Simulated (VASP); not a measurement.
**MgO: single point with LDA**

MgO:

```
Mg O
1.0
     2.84988    0.00000    0.00000
    -1.42494    2.46807    0.00000
     0.00000    0.00000    2.59929
Mg O
1 1
Cartesian
  0.0000 0.0000 0.0000
  0.0000 1.6454 1.2996
```

This cell differs from its parent crystal: strain -0.030 along x and y, -0.030 along z.

```json
{"Program": "VASP 6.6.1", "Task": "single point", "Functional": "LDA", "Potentials or basis": "VASP PAW LDA potentials, release 64 (Mg_sv, O)", "Cutoff": "600 eV", "k mesh": "9 × 9 × 8", "Occupations": "gaussian, width 0.05 eV", "Spin": "no spin polarisation"}
```

```
Pressure               : 4.4 GPa
Band gap on the k mesh : 3.69 eV, indirect (least direct gap 4.11 eV)
```

Stress tensor (GPa, compression positive):
```
3.53 0.00 0.00
0.00 3.53 0.00
0.00 0.00 6.05
```

Levels at points of the mesh, in eV from the valence-band top:
| k point | band 4 | band 5 | band 6 | band 7 | band 8 | band 9 | band 10 | band 11 | band 12 | band 13 |
| --- | --- | --- | --- | --- | --- | --- | --- | --- | --- | --- |
| (0.00, 0.00, 0.00) | -39.55 | -17.66 | -0.68 | -0.68 | -0.42 | 3.69 | 11.91 | 16.06 | 16.06 | 20.71 |
| (0.00, 0.00, 0.50) | -39.60 | -16.29 | -5.86 | -0.11 | -0.11 | 8.98 | 9.64 | 17.95 | 17.95 | 18.92 |

It took 20 s on 1 thread of AMD EPYC 7R13 Processor (Zen 3), on a shared host, peak memory 0.1 GiB.

Caveat: the cell differs from its parent crystal (strain -0.030 along x and y, -0.030 along z); the cutoff is under 1.25 times the usual one of these potentials, so pressure, stress and relaxed cells hold a basis-set (Pulay) error. A k mesh can miss the band edges.

A closer look at the VASP input:

A setting needs another look in the VASP run above. ENCUT = 600 eV leaves little margin over the default cutoff (ENMAX) of the Mg_sv potential. An incomplete basis shows most in the stress, where it acts as a false pressure (Pulay stress), and so also in a relaxed cell. The usual choice for stresses is about 1.3 times the largest ENMAX.

The run was repeated with this line in the INCAR, and nothing else changed:

```
ENCUT = 650
```

|  | first run | second run |
| --- | --- | --- |
| pressure (GPa) | 4.37 | 3.99 |
| gap on the k mesh (eV) | 3.69 | 3.68 |

With the change the pressure falls by 0.38 GPa. As far as this setting goes, the second run's values are the better ones. The other settings and the input cell are as before, and weren't tested.

Both runs used VASP 6.6.1, the later one in a build with local bug fixes that don't change this comparison. The second took 5 s on one core of an Intel Xeon 6975P-C, on a shared host.

The calculation was launched with:

```sh
cat potpaw_LDA.64/Mg_sv/POTCAR potpaw_LDA.64/O/POTCAR > POTCAR
mpirun -np 1 vasp_std > vasp.out
```
